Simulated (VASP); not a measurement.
Here is a VASP 6.6.1 calculation.

Contents of INCAR:

```
ALGO     = Fast           # electronic algorithm
EDIFF    = 1E-4           # SCF threshold, eV
EDIFFG   = -0.08          # ionic threshold
ENCUT    = 520            # plane-wave cutoff, eV
GGA      = PE             # functional
IBRION   = 2              # ionic algorithm
ISIF     = 3              # what is computed and relaxed
ISMEAR   = 0              # smearing method
KPAR     = 2            
LASPH    = True           # aspherical terms in the spheres
LCHARG   = False          # write CHGCAR
LREAL    = False          # projectors in reciprocal space
LWAVE    = False          # write WAVECAR
NELM     = 60             # most SCF steps
NSW      = 24             # ionic steps
PREC     = Normal         # precision mode
SIGMA    = 0.15           # smearing width, eV
```

File KPOINTS:

```
k-points
0
Gamma
  5 5 5
```

File POSCAR:

```
SiB
1.0
    2.3475930200      1.3553834600      3.7915783600
   -2.3475930200      1.3553834600      3.7915783600
    0.0000000000     -2.7107669200      3.7915783600
Si B
3 3
Direct
    0.0000000000      0.0000000000      0.0000000000
    0.6194351300      0.6194351300      0.6194351300
    0.3805648700      0.3805648700      0.3805648700
    0.5000000000      0.0000000000      0.0000000000
    0.0000000000      0.0000000000      0.5000000000
    0.0000000000      0.5000000000      0.0000000000
```

Potentials or basis: VASP PAW PBE potentials, release 64 (Si, B).

Launch:

```console
$ cat potpaw_PBE.64/Si/POTCAR potpaw_PBE.64/B/POTCAR > POTCAR
$ mpirun -np 2 vasp_std > vasp.out
```

Question: Predict the relaxed cell.

Answer: a = 4.343 Å, b = 4.343 Å, c = 4.343 Å, α = 60.39°, β = 60.39°, γ = 60.39°.

Question: Predict the relaxed volume.

Answer: 9.74 Å³/atom.

Question: Predict the space group after relaxing (to 0.05 Å).

Answer: R-3m (No. 166).

Final structure:
```xyz
6
Lattice="2.1846 1.2613 3.5359 -2.1846 1.2613 3.5359 0.0000 -2.5225 3.5359" Properties=species:S:1:pos:R:3 pbc="T T T"
Si    0.0000    0.0000    0.0000
Si    0.0000    0.0000    6.5834
Si    0.0000    0.0000    4.0244
B     1.0923    0.6306    1.7680
B     0.0000   -1.2613    1.7680
B    -1.0923   -1.8919    5.3039
```

Caveat: the volume moved by over 15 % at a fixed basis, so the end points are rough.

Run time: the PBE cell relaxation behind this (6 atoms in its input) took 10 s of wall time on 2 MPI ranks of Intel Xeon 6975P-C (Granite Rapids). The host was shared, so the time is rough.

Follow-up:

There is a warning in the output of the VASP run above:

```
Your highest band is occupied at some k-points! Unless you are
performing a calculation for an insulator or semiconductor, without
unoccupied bands, you have included TOO FEW BANDS!! Please increase
the parameter NBANDS in file INCAR to ensure that the highest band
is unoccupied at all k-points. It is always recommended to include
a few unoccupied bands to accelerate the convergence of
molecular-dynamics runs (even for insulators or semiconductors),
since the presence of unoccupied bands improves wavefunction
prediction and helps to suppress 'band-crossings'.
```

With 14 bands the highest one wasn't always empty. A run without an empty band can't tell whether further states should be occupied, and if they should, its results are off.

The run was repeated with this line in the INCAR, and nothing else changed:

```
NBANDS = 20
```

The warning no longer appears.

|  | first run | second run |
| --- | --- | --- |
| relaxed volume per atom (Å³) | 9.74 | 9.78 |
| relaxed length of the first cell vector (Å) | 4.343 | 4.350 |

Here the values hardly move, which could only be known by checking.

Both runs used VASP 6.6.1, the later one in a build with local bug fixes. The second took 29 s on one core of an Intel Xeon Platinum 8375C, on a shared host.
